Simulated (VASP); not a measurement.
A run of VASP 6.6.1 is set up as follows.

Contents of INCAR:

```
SYSTEM = Ir4F
PREC = Accurate
ENCUT = 520
EDIFF = 1E-6
ISMEAR = -1
SIGMA = 0.1
LREAL = .FALSE.
LASPH = .TRUE.
NELM = 100
ALGO = Normal
ISIF = 2
LWAVE = .FALSE.
LCHARG = .FALSE.
LDIPOL = .TRUE.
IDIPOL = 3
DIPOL = 0.5 0.5 0.488
GGA = PE
IBRION = 2
NSW = 80
EDIFFG = -0.01
```

The input KPOINTS:

```
regular mesh
0
G
  12 12 1
  0 0 0
```

The input POSCAR:

```
Ir4F
1.0
    2.7152900398      0.0000000000      0.0000000000
    1.3576450199      2.3515101531      0.0000000000
    0.0000000000      0.0000000000     24.6510751011
Ir F
4 1
Selective dynamics
Direct
    0.0000000000      0.0000000000      0.3164162199  F F F
    0.3333333333      0.3333333333      0.4063524610  F F F
    0.6666666667      0.6666666667      0.4962887021  T T T
    0.0000000000      0.0000000000      0.5862249432  T T T
    0.3333333333      0.3333333333      0.6352882269  T T T
```

Potentials or basis: VASP PAW PBE potentials, release 64 (Ir, F).

Command:

```bash
$ cat potpaw_PBE.64/Ir/POTCAR potpaw_PBE.64/F/POTCAR > POTCAR
$ mpirun -np 1 vasp_std > vasp.out
```

Task: Predict the energy gained by relaxing.

Result: 375.4 meV/atom.

Task: Predict the band gap on the k mesh.

Result: Zero (an odd number of electrons rules out a gap without spin polarisation).

Final structure:
```xyz
5
Lattice="2.7153 0.0000 0.0000 1.3576 2.3515 0.0000 0.0000 0.0000 24.6511" Properties=species:S:1:pos:R:3 pbc="T T T"
Ir    0.0000    0.0000    7.8000
Ir    1.3576    0.7838   10.0170
Ir    2.7153    1.5677   12.2718
Ir    0.0000    0.0000   14.4077
F     1.3576    0.7838   16.1028
```

Caveat: the highest band isn't always empty, so the run may have too few bands; spin-orbit coupling is left out, which moves the levels of the heavy elements.

Timing: the PBE relaxation behind this (5 atoms in its input) needed 25 min on one MPI rank of Intel Xeon Platinum 8259CL (Skylake/Cascade Lake). The host was shared, so the time is rough.

Refining the calculation:

The output of the VASP run above holds a warning:

```
Your highest band is occupied at some k-points! Unless you are
performing a calculation for an insulator or semiconductor, without
unoccupied bands, you have included TOO FEW BANDS!! Please increase
the parameter NBANDS in file INCAR to ensure that the highest band
is unoccupied at all k-points. It is always recommended to include
a few unoccupied bands to accelerate the convergence of
molecular-dynamics runs (even for insulators or semiconductors),
since the presence of unoccupied bands improves wavefunction
prediction and helps to suppress 'band-crossings'.
```

With 25 bands the highest one wasn't always empty. A run without an empty band can't tell whether further states should be occupied, and if they should, its results are off.

So the calculation was run again with this line in the INCAR, all else as before:

```
NBANDS = 35
```

The warning no longer appears.

|  | first run | second run |
| --- | --- | --- |
| pressure (GPa) | 1.00 | 1.01 |

Here the values hardly move, which could only be known by checking.

Both runs used VASP 6.6.1, the later one in a build with local bug fixes. The second took 23 min on one core of an Intel Xeon Platinum 8259CL, on a shared host.
